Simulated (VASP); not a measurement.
A run of VASP 6.6.1 is set up as follows.

Contents of INCAR:

```
PREC = Accurate
ENCUT = 600
EDIFF = 1E-6
ISMEAR = 0
SIGMA = 0.05
LREAL = F
LASPH = T
NELM = 120
ALGO = Normal
ISIF = 2
LWAVE = F
LCHARG = F
NBANDS = 24
GGA_COMPAT = F
```

File KPOINTS:

```
Automatic mesh
0
Gamma
  12 12 6
```

The input POSCAR:

```
MgO
1.0
    3.6804547285      0.0000000000      0.0000000000
   -1.8402273643      3.1873672923      0.0000000000
    0.0000000000      0.0000000000      3.7490278863
Mg O
2 2
Direct
    0.6666666667      0.3333333333      0.7500000000
    0.3333333333      0.6666666667      0.2500000000
    0.6666666667      0.3333333333      0.2500000000
    0.3333333333      0.6666666667      0.7500000000
```

Potentials or basis: VASP PAW LDA potentials, release 64 (Mg_sv, O).

Launch:

```bash
$ cat potpaw_LDA.64/Mg_sv/POTCAR potpaw_LDA.64/O/POTCAR > POTCAR
$ mpirun -np 1 vasp_std > vasp.out
```

Question: Predict the band gap on the k mesh.

Answer: 3.41 eV, indirect (least direct gap 3.49 eV).

Question: Predict the pressure.

Answer: 5.8 GPa.

Stress tensor (GPa, compression positive):
```
-8.22  0.00  0.00
 0.00 -8.22  0.00
 0.00  0.00 33.84
```

Caveat: the cutoff is under 1.25 times the usual one of these potentials, so pressure, stress and relaxed cells hold a basis-set (Pulay) error. A k mesh can miss the band edges.

Refining the calculation:

There is a fault in the input of the VASP run above. ENCUT = 600 eV leaves little margin over the default cutoff (ENMAX) of the Mg_sv potential. An incomplete basis shows most in the stress, where it acts as a false pressure (Pulay stress), and so also in a relaxed cell. The usual choice for stresses is about 1.3 times the largest ENMAX.

The run was repeated with this line in the INCAR, and nothing else changed:

```
ENCUT = 650
```

|  | first run | second run |
| --- | --- | --- |
| pressure (GPa) | 5.80 | 5.48 |
| gap on the k mesh (eV) | 3.41 | 3.41 |

With the change the pressure falls by 0.32 GPa. As far as this setting goes, the second run's values are the better ones. The other settings and the input cell are as before, and weren't tested.

Both runs used VASP 6.6.1, the later one in a build with local bug fixes that don't change this comparison. The second took 59 s on one core of an Intel Xeon Platinum 8375C, on a shared host.
